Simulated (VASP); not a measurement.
# Zn (Zinc) with PBEsol: from relaxation to properties, part 2 of 4

What structure does Zn (Zinc) take at this level, and what are its properties? The start is a cell from a database of measured crystal structures.

VASP 6.6.1; PBEsol; plane waves and PAW (Zn).

Still holding for the runs below: The k-mesh is coarse for a metal.

So far. Step 2 (Full relaxation (PBEsol)): It ends with forces that vanish by symmetry and a pressure of 0.00 GPa. The volume lies -8.3 % from that of the database's start, part of which can be the thermal and zero-point expansion of its experiment.

## 3. Second relaxation

A relaxation keeps the plane waves of the cell it began with, so it is repeated from the new cell, on a basis made for it. The mesh changes with the cell too.

File INCAR:

```
SYSTEM = Zn
PREC = Accurate
ENCUT = 400
EDIFF = 1E-06
NELM = 100
ISMEAR = 1
SIGMA = 0.2
LREAL = .FALSE.
ALGO = Normal
GGA = PS
NBANDS = 18
LORBIT = 11
LWAVE = .FALSE.
LCHARG = .FALSE.
KPAR = 2
IBRION = 2
NSW = 60
ISIF = 3
EDIFFG = -0.01
```

File POSCAR:

```
Zn
1.0
    2.6836236831      0.0000000000      0.0000000000
   -1.3418118415      2.3240862837      0.0000000000
    0.0000000000      0.0000000000      4.4722586299
Zn
2
Direct
    0.3333333333      0.6666666667      0.2500000000
    0.6666666667      0.3333333333      0.7500000000
```

File KPOINTS:

```
Automatic mesh
0
Gamma
8 8 5
0 0 0
```

PAW data sets: Zn (PBE family, release 64).

Run with:

```sh
$ mpirun -np 2 vasp_std
```

The program printed:

```text
[banner, memory and clock lines left out]
running    2 mpi-ranks, on    1 nodes
 distrk:  each k-point on    1 cores,    2 groups
 distr:  one band on    1 cores,    1 groups

 POSCAR found type information on POSCAR Zn
 POSCAR found :  1 types and       2 ions
 [... a notice as in an earlier step ...]

 LDA part: xc-table for (Slater+PW92), standard interpolation
 POSCAR, INCAR and KPOINTS ok, starting setup
 FFT: planning ... GRIDC
 FFT: planning ... GRID_SOFT
 FFT: planning ... GRID
 WAVECAR not read
 entering main loop
       N       E                     dE             d eps       ncg     rms          rms(c)
DAV:   1     0.933262594438E+02    0.93326E+02   -0.10764E+04  1160   0.182E+03
DAV:   2    -0.269379752678E+00   -0.93596E+02   -0.91563E+02  1092   0.268E+02
DAV:   3    -0.351719709242E+01   -0.32478E+01   -0.32369E+01  1214   0.587E+01
DAV:   4    -0.353253770721E+01   -0.15341E-01   -0.15335E-01  1230   0.406E+00
DAV:   5    -0.353255503833E+01   -0.17331E-04   -0.17331E-04  1180   0.119E-01    0.494E+00
DAV:   6    -0.321922413323E+01    0.31333E+00   -0.12943E+00  1178   0.252E+01    0.353E+00
DAV:   7    -0.320322490790E+01    0.15999E-01   -0.45826E-02  1366   0.381E+00    0.183E+00
DAV:   8    -0.319542742048E+01    0.77975E-02   -0.18821E-03  1514   0.642E-01    0.530E-02
DAV:   9    -0.319537755119E+01    0.49869E-04   -0.19309E-04  1552   0.202E-01    0.316E-02
DAV:  10    -0.319538161076E+01   -0.40596E-05   -0.20909E-05  1144   0.413E-02    0.328E-03
DAV:  11    -0.319538145715E+01    0.15361E-06   -0.37309E-07   652   0.992E-03
   1 F= -.31953815E+01 E0= -.31955041E+01  d E =-.319538E+01
 curvature:   0.00 expect dE= 0.000E+00 dE for cont linesearch  0.000E+00
 trial: gam= 0.00000 g(F)=  0.330E-48 g(S)=  0.247E-02 ort = 0.000E+00 (trialstep = 0.100E+01)
 search vector abs. value=  0.247E-02
 bond charge predicted
       N       E                     dE             d eps       ncg     rms          rms(c)
DAV:   1    -0.320956353950E+01   -0.14182E-01   -0.25321E-01  1204   0.500E+00    0.768E-01
DAV:   2    -0.320078562790E+01    0.87779E-02   -0.15558E-02  1358   0.255E+00    0.430E-01
DAV:   3    -0.319693637305E+01    0.38493E-02   -0.23827E-03  1490   0.895E-01    0.144E-01
DAV:   4    -0.319656892624E+01    0.36745E-03   -0.69063E-04  1514   0.409E-01    0.290E-02
DAV:   5    -0.319657475921E+01   -0.58330E-05   -0.10366E-04  1180   0.142E-01    0.116E-02
DAV:   6    -0.319657261066E+01    0.21485E-05   -0.13821E-05  1128   0.715E-02    0.159E-03
DAV:   7    -0.319657257828E+01    0.32379E-07   -0.31619E-07   598   0.831E-03
   2 F= -.31965726E+01 E0= -.31965360E+01  d E =-.119112E-02
 trial-energy change:   -0.001191  1 .order   -0.001265   -0.002467   -0.000064
 step:   1.0329(harm=  1.0266)  dis= 0.00000  next Energy=    -3.196574 (dE=-0.119E-02)
 reached required accuracy - stopping structural energy minimisation
```

Wall time 4.2 s (2 MPI ranks of AMD EPYC 9R45, shared host); peak memory 0.21 GiB.

Parts of OUTCAR (step 3):

```text
  LATTYP: Found a hexagonal cell.
 ALAT       =     2.6836236831
 C/A-ratio  =     1.6664999113

 Found     30 irreducible k-points:

   dimension x,y,z NGX =    18 NGY =   18 NGZ =   30
   dimension x,y,z NGXF=    36 NGYF=   36 NGZF=   60

   ENCUT  =  400.0 eV  29.40 Ry    5.42 a.u.   4.38  4.38  7.29*2*pi/ulx,y,z

   NELECT =      24.0000    total number of electrons

 E-fermi :   3.8066

 k-point     1 :       0.0000    0.0000    0.0000
  band No.  band energies     occupation
    ...
      9      -3.9806      2.00000
     10      -3.5686      2.00000
     11      -3.5686      2.00000
     12       0.1734      2.00000
     13       2.1579      2.00000
     14      19.7147      0.00000
     15      19.7147      0.00000
     16      21.6520      0.00000
     17      21.6520      0.00000
     18      21.7498      0.00000

 k-point     2 :       0.1250    0.0000    0.0000
  band No.  band energies     occupation
    ...
      9      -4.0328      2.00000
     10      -3.7904      2.00000
     11      -3.5511      2.00000
     12       0.8994      2.00000
     13       2.4098      2.00000
     14      14.9456      0.00000
     15      17.2620      0.00000
     16      19.5876      0.00000
     17      22.2617      0.00000
     18      22.2910      0.00000

  Total       -0.0033035     -0.0033035     -0.0113956     -0.0000000      0.0000000      0.0000000
  in kB       -0.1901887     -0.1901887     -0.6560712     -0.0000000      0.0000000      0.0000000
  external PRESSURE =      -0.3454829 kB  Pullay stress =       0.0000000 kB

  energy-cutoff  :      400.00
  volume of cell :       27.83
      direct lattice vectors                 reciprocal lattice vectors
     2.689905750  0.000000000  0.000000000     0.371760237  0.214635873  0.000000000
    -1.344952875  2.329526714 -0.000000000    -0.000000000  0.429271746  0.000000000
     0.000000000 -0.000000000  4.441100897    -0.000000000  0.000000000  0.225169395

 POSITION                                       TOTAL-FORCE (eV/Angst)
 -----------------------------------------------------------------------------------
     -0.00000      1.55302      1.11028        -0.000000      0.000000      0.000000
      1.34495      0.77651      3.33083         0.000000     -0.000000      0.000000
 -----------------------------------------------------------------------------------
    total drift:                               -0.000000      0.000000     -0.000000

  FREE ENERGIE OF THE ION-ELECTRON SYSTEM (eV)
  ---------------------------------------------------
  free  energy   TOTEN  =        -3.1965725783 eV

  energy  without entropy=       -3.1964628838  energy(sigma->0) =       -3.19653601

 total charge
# of ion       s       p       d       tot
------------------------------------------
    1        0.597   0.503   9.726  10.825
    2        0.597   0.503   9.726  10.825
--------------------------------------------------
tot          1.193   1.005  19.452  21.650

[... 4 parts as in an earlier step ...]

[... 7 further parts left out ...]
```

CONTCAR:

```
Zn
   1.00000000000000
     2.6899057504615365    0.0000000000001351    0.0000000000000000
    -1.3449528751805342    2.3295267136228714   -0.0000000000000000
     0.0000000000000000   -0.0000000000000000    4.4411008973592505
  Zn
     2
Direct
     0.3333333332999970    0.6666666667000030    0.2500000000000000
     0.6666666667000030    0.3333333332999970    0.7500000000000000
```

Step by step:

```
step  energy less that of the first step (eV)  largest force (eV/Å)  pressure (GPa)  volume (Å³)
   1                                   0.0000                0.0000           -0.18        27.89
   2                                  -0.0012                0.0000           -0.03        27.83
```

```
conventional cell, symmetrised  before  after  change
                         a (Å)   2.684  2.690  +0.2 %
                         b (Å)   2.684  2.690  +0.2 %
                         c (Å)   4.472  4.441  -0.7 %
              volume (Å³/atom)   13.95  13.91  -0.2 %
```

Final coordinates:

```
Zn
1.0
     2.68991    0.00000    0.00000
    -1.34495    2.32953    0.00000
     0.00000    0.00000    4.44110
Zn
2
Direct
  0.33333 0.66667 0.25000
  0.66667 0.33333 0.75000
```

Numbers from this step:

```
free energy (TOTEN)             : -3.197 eV
Fermi energy                    : 3.807 eV
pressure                        : -0.03455 GPa
SCF cycles over all ionic steps : 18
```

It ends with forces that vanish by symmetry and a pressure of -0.03 GPa.

## 4. Single point with fields (PBEsol)

The relaxed cell gets a fresh self-consistent run, on a basis set for its own volume, to fix the density and to check the remaining stress.

INCAR: that of step 3 with these lines changed.

```diff
@@ -13,7 +13,5 @@
 LWAVE = .FALSE.
-LCHARG = .FALSE.
-KPAR = 2
-IBRION = 2
-NSW = 60
-ISIF = 3
-EDIFFG = -0.01
+LCHARG = .TRUE.
+ISIF = 2
+LELF = .TRUE.
+LVHAR = .TRUE.
```

File POSCAR:

```
Zn
1.0
    2.6899057505      0.0000000000      0.0000000000
   -1.3449528752      2.3295267136      0.0000000000
    0.0000000000      0.0000000000      4.4411008974
Zn
2
Direct
    0.3333333333      0.6666666667      0.2500000000
    0.6666666667      0.3333333333      0.7500000000
```

KPOINTS is that of step 3.

Run with:

```sh
$ mpirun -np 2 vasp_std
```

The program printed:

```text
[banner, memory and clock lines left out]
running    2 mpi-ranks, on    1 nodes
 distrk:  each k-point on    2 cores,    1 groups
 distr:  one band on    1 cores,    2 groups

 POSCAR found type information on POSCAR Zn
 POSCAR found :  1 types and       2 ions
 [... a notice as in an earlier step ...]

 LDA part: xc-table for (Slater+PW92), standard interpolation
 POSCAR, INCAR and KPOINTS ok, starting setup
 FFT: planning ... GRIDC
 FFT: planning ... GRID_SOFT
 FFT: planning ... GRID
 WAVECAR not read
 entering main loop
       N       E                     dE             d eps       ncg     rms          rms(c)
DAV:   1     0.945708535726E+02    0.94571E+02   -0.10712E+04  1120   0.184E+03
DAV:   2    -0.149376997551E-01   -0.94586E+02   -0.91995E+02  1092   0.269E+02
DAV:   3    -0.351829656631E+01   -0.35034E+01   -0.34909E+01  1222   0.611E+01
DAV:   4    -0.353508900849E+01   -0.16792E-01   -0.16788E-01  1236   0.431E+00
DAV:   5    -0.353510846151E+01   -0.19453E-04   -0.19453E-04  1180   0.129E-01    0.497E+00
DAV:   6    -0.322021730768E+01    0.31489E+00   -0.12966E+00  1168   0.253E+01    0.354E+00
DAV:   7    -0.320420140930E+01    0.16016E-01   -0.46544E-02  1348   0.380E+00    0.183E+00
DAV:   8    -0.319636800872E+01    0.78334E-02   -0.18767E-03  1520   0.639E-01    0.531E-02
DAV:   9    -0.319631718709E+01    0.50822E-04   -0.19295E-04  1564   0.203E-01    0.316E-02
DAV:  10    -0.319632122376E+01   -0.40367E-05   -0.21510E-05  1148   0.422E-02    0.332E-03
DAV:  11    -0.319632107920E+01    0.14455E-06   -0.33910E-07   644   0.939E-03
   1 F= -.31963211E+01 E0= -.31962845E+01  d E =-.109723E-03
```

The job ended after 3 s (2 MPI ranks; peak memory 0.17 GiB).

OUTCAR, selected parts (step 4):

```text
  LATTYP: Found a hexagonal cell.
 ALAT       =     2.6899057505
 C/A-ratio  =     1.6510247233

 Found     30 irreducible k-points:

   ENCUT  =  400.0 eV  29.40 Ry    5.42 a.u.   4.39  4.39  7.24*2*pi/ulx,y,z

   NELECT =      24.0000    total number of electrons

 E-fermi :   3.8065

 k-point     1 :       0.0000    0.0000    0.0000
  band No.  band energies     occupation
    ...
      9      -3.9809      2.00000
     10      -3.5690      2.00000
     11      -3.5690      2.00000
     12       0.1733      2.00000
     13       2.1578      2.00000
     14      19.7146      0.00000
     15      19.7146      0.00000
     16      21.6520      0.00000
     17      21.6520      0.00000
     18      21.7501      0.00000

 k-point     2 :       0.1250    0.0000    0.0000
  band No.  band energies     occupation
    ...
      9      -4.0332      2.00000
     10      -3.7908      2.00000
     11      -3.5514      2.00000
     12       0.8993      2.00000
     13       2.4097      2.00000
     14      14.9455      0.00000
     15      17.2620      0.00000
     16      19.5876      0.00000
     17      22.2617      0.00000
     18      22.2909      0.00000

  Total        0.0088068      0.0088068     -0.0057161      0.0000000     -0.0000000      0.0000000
  in kB        0.5070288      0.5070288     -0.3290877      0.0000000     -0.0000000      0.0000000
  external PRESSURE =       0.2283233 kB  Pullay stress =       0.0000000 kB

  energy-cutoff  :      400.00
  volume of cell :       27.83
      direct lattice vectors                 reciprocal lattice vectors
     2.689905750  0.000000000  0.000000000     0.371760237  0.214635873  0.000000000
    -1.344952875  2.329526714  0.000000000     0.000000000  0.429271746  0.000000000
     0.000000000  0.000000000  4.441100897     0.000000000  0.000000000  0.225169395

 POSITION                                       TOTAL-FORCE (eV/Angst)
 -----------------------------------------------------------------------------------
     -0.00000      1.55302      1.11028        -0.000000      0.000000      0.000000
      1.34495      0.77651      3.33083         0.000000      0.000000      0.000000
 -----------------------------------------------------------------------------------
    total drift:                               -0.000000      0.000000      0.000000

  FREE ENERGIE OF THE ION-ELECTRON SYSTEM (eV)
  ---------------------------------------------------
  free  energy   TOTEN  =        -3.1963210792 eV

  energy  without entropy=       -3.1962113562  energy(sigma->0) =       -3.19628450

[... 5 parts as in an earlier step ...]

[... 7 further parts left out ...]
```

This step gave:

```
SCF cycles          : 11
free energy (TOTEN) : -3.196 eV
pressure            : 0.02283 GPa
```

Valence electrons inside each PAW sphere by angular momentum. Sphere charges, by row:

```
atom  s (e)  p (e)  d (e)  tot (e)
 Zn1  0.597  0.503  9.726    10.82
 Zn2  0.597  0.503  9.726    10.82
```

Electrostatic potential energy in the ac plane at fractional y = 0.333, with atoms of Zn within 0.2 Å of it. With pseudopotentials it is smooth inside the atoms' cores, unlike the true potential.

Values in eV, 23 rows by 14 columns:
```
 -1   0   1   1   0  -1  -3  -5  -8  -9  -9  -7  -4  -2
 -2   0   0   0  -1  -3  -7 -11 -12 -12 -12 -12 -10  -5
 -4  -1   0   0  -2  -6 -12 -12 -11 -10 -10 -11 -12 -10
 -7  -2  -1  -1  -3 -10 -12 -10 -10  -9  -9 -10 -11 -12
 -9  -3  -2  -2  -5 -11 -12 -10  -9  -8  -8  -9 -10 -12
-10  -3  -2  -2  -5 -11 -11  -9  -9  -8  -8  -9 -10 -12
 -9  -3  -1  -2  -4 -11 -12 -10  -9  -8  -9  -9 -10 -12
 -6  -2  -1  -1  -3  -8 -12 -11 -10  -9 -10 -10 -12 -12
 -3  -1   0   0  -2  -4 -10 -12 -12 -11 -11 -12 -12  -8
 -1   0   1   0   0  -2  -4  -8 -11 -12 -12 -10  -7  -3
  0   0   0   0   0  -1  -2  -3  -4  -5  -5  -4  -2  -1
  0   0  -1  -1   0   0  -1  -1  -1  -1  -1  -1  -1   0
 -1  -2  -2  -2  -2  -1  -1   0   0   0   0   0   0  -1
 -3  -5  -6  -6  -4  -3  -1   0   0   1   1   0   0  -2
 -6  -9 -10  -9  -8  -5  -3  -1   0   1   1   0  -1  -3
 -9 -11 -11 -11 -10  -8  -4  -2   0   0   0   0  -2  -4
-10 -12 -12 -11 -11  -9  -5  -2   0   0   0  -1  -2  -5
 -9 -11 -11 -11 -10  -8  -5  -2   0   0   0  -1  -2  -5
 -7 -10 -11 -11  -9  -7  -3  -1   0   1   1   0  -2  -4
 -4  -7  -8  -8  -6  -4  -2  -1   0   1   1   0  -1  -2
 -2  -3  -4  -4  -3  -2  -1   0   1   1   1   0   0  -1
 -1  -1  -1  -1  -1  -1   0   0  -1  -1  -1   0   0   0
  0   0   0   0   0   0  -1  -2  -2  -3  -2  -2  -2  -1
```
Columns run along a (2.7 Å; values clipped at the 3rd and 97th percentile), rows up along c (4.4 Å). Atoms in or near the plane, at fractional coordinates: Zn at (0.67, 0.75).

Valence density in the ac plane at fractional y = 0.333, with atoms of Zn within 0.2 Å of it. It is the smooth field of the valence electrons, not physical close to the nuclei.

Ten steps, logarithmic in the rise over the least value, from '_' (0 e/Å³) to '@' (18 e/Å³):
```
______________............__
____________..::--====--::..
..________..::==**##**++==::
..______....==**%%%%%%##**--
....____..::++##@@@@@@%%##==
::..____..::++##@@@@@@@@##==
..______..::==##%%@@@@%%**==
..________..--++##%%####++::
__________....--==++++==::..
____________....::::::::..__
________________........____
____________________________
____________________________
__........__________________
....::::....________________
..::----::....____________..
::::----::....____________..
..::----::....____________..
..::::::::....____________..
............________________
____________________________
____________________________
____________________________
```
Columns run along a (2.7 Å), rows up along c (4.4 Å). Atoms in or near the plane, at fractional coordinates: Zn at (0.67, 0.75).

ELF in the ac plane at fractional y = 0.333, with atoms of Zn within 0.2 Å of it. It is the smooth field of the valence electrons, not physical close to the nuclei.

Ten even steps from '_' (0.00) to '@' (0.42):
```
**######****++++++++++++++++
++**####**++++++======++++++
++**####++++++--::....::==++
++++##**++++==..________::++
++++##**++++--__________..==
++++##**++++--__________..==
++++##**++++--..________..==
++++####++++==::..____..--++
++**####++++++==--::--==++++
++**####**++++++++++++++++++
**##****##**++++++++++++++**
****++++****##**********####
++++++++++**##%%%%%%%%%%##**
++++++++++++**##@@@@@@%%##**
++++++++++++**##@@@@@@%%**++
++++++++++++++##%%@@@@%%**++
++++====++++++**%%@@@@%%**++
++++++++++++++**%%@@@@%%**++
++++++++++++**##@@@@@@%%**++
++++++++++++**##@@@@@@%%##++
++++++++++++**%%%%%%%%%%##**
**++++++++**################
##********##**++++++++++****
```
Columns run along a (2.7 Å), rows up along c (4.4 Å). Atoms in or near the plane, at fractional coordinates: Zn at (0.67, 0.75).

In this run the pressure is 0.02 GPa, small enough to go on; single stress components reach 0.05 GPa.

## Correction: too coarse a k mesh for zinc's shape

The cell relaxation in step 3 has an 8×8×5 mesh, and ends at c/a = 1.651, where about 1.86 is measured. Zinc's energy changes very little with c/a, and its unusually long axis comes from details of the Fermi surface. On a coarse mesh the sampling error is larger than that, and makes false minima. VASP doesn't warn of it.

Below, "first run" is the cell relaxation in step 3. The reruns start where that run ended, on denser meshes, with tighter thresholds and a higher cutoff for a clean stress. Each is started again from its own end until its cell changes by under 0.1 %. Changes from the first run's INCAR to the rerun's:

```diff
-ENCUT = 400
+ENCUT = 520
-EDIFF = 1E-06
+EDIFF = 1E-08
-KPAR = 2
+KPAR = 4
-NSW = 60
+NSW = 80
-EDIFFG = -0.01
+EDIFFG = -0.002
```

The rerun's KPOINTS:

```
Automatic mesh
0
Gamma
54 54 30
0 0 0
```

KPAR sets how the ranks divide the work, and VASP may round the number of bands up to suit it. Started by `mpirun -np 8 vasp_std`, the last run ends with:

```text
DAV:  12    -0.316974103092E+01    0.28722E-06   -0.17267E-08132438   0.260E-03    0.528E-04
DAV:  13    -0.316974104687E+01   -0.15948E-07   -0.77829E-09 84402   0.143E-03    0.594E-05
DAV:  14    -0.316974104729E+01   -0.41609E-09   -0.15945E-09 82268   0.383E-04
   1 F= -.31697410E+01 E0= -.31697806E+01  d E =-.316974E+01
 curvature:   0.00 expect dE= 0.000E+00 dE for cont linesearch  0.000E+00
 trial: gam= 0.00000 g(F)=  0.183E-46 g(S)=  0.297E-06 ort = 0.000E+00 (trialstep = 0.100E+01)
 search vector abs. value=  0.297E-06
 reached required accuracy - stopping structural energy minimisation
```

The runs side by side:

| run | ENCUT (eV) | k mesh | lattice constant a (Å) | lattice constant c (Å) | c/a | wall time |
| --- | --- | --- | --- | --- | --- | --- |
| first run | 400 | 8×8×5 | 2.690 | 4.441 | 1.651 | 4.2 s on 2 ranks |
| the same again | 400 | 8×8×5 | 2.690 | 4.441 | 1.651 | 6.5 s on 2 ranks |
| test | 520 | 20×20×12 | 2.640 | 4.669 | 1.769 | 5.7 min on 2 ranks, 2 runs |
| test | 520 | 26×26×14 | 2.630 | 4.721 | 1.795 | 8.7 min on 2 ranks, 2 runs |
| test | 520 | 30×30×16 | 2.606 | 4.851 | 1.861 | 9.2 min on 4 ranks, 3 runs |
| test | 520 | 36×36×20 | 2.610 | 4.830 | 1.851 | 21 min on 4 ranks, 3 runs |
| test | 520 | 46×46×24 | 2.615 | 4.799 | 1.835 | 17 min on 8 ranks, 3 runs |
| rerun | 520 | 54×54×30 | 2.613 | 4.811 | 1.841 | 52 min on 8 ranks, 3 runs |

The last three rows agree within 0.031 Å and 0.016 in c/a, so the tabulated values have converged to about that. The first run was on 2 MPI ranks of AMD EPYC 9R45 (Zen 5), shared host. The later ones used another build of VASP 6.6.1, on AMD EPYC (Zen 3, Zen 4 and Zen 5) in virtual machines on shared hosts, so their times compare only roughly.

The lattice constant a goes from 2.690 to 2.613 Å (-2.9 %), the lattice constant c goes from 4.441 to 4.811 Å (+8.3 %) and c/a goes from 1.651 to 1.841 (+11.5 %). The short axis came from the settings, and isn't this functional's prediction for zinc. Other numbers and conclusions above that rest on the first settings weren't redone in this section, and may shift too.

(Part 2 of 4 ends here.)

[Lines on the potential files, build, host, timing and source positions are cut from VASP's logs without a mark.]

[Logs are printed without paths, hosts, clocks, repeated set-up lines and the standing remarks that a program may print on its own settings, such as how far it seeks lower states.]

[Hosts, paths, dates, database ids (printed as entryN), source tags and the programs' standing remarks are cut or masked in the printed files.]

[In band tables of VASP the shares of atoms and orbitals are scaled to a sum of 1 inside the atoms' spheres.]
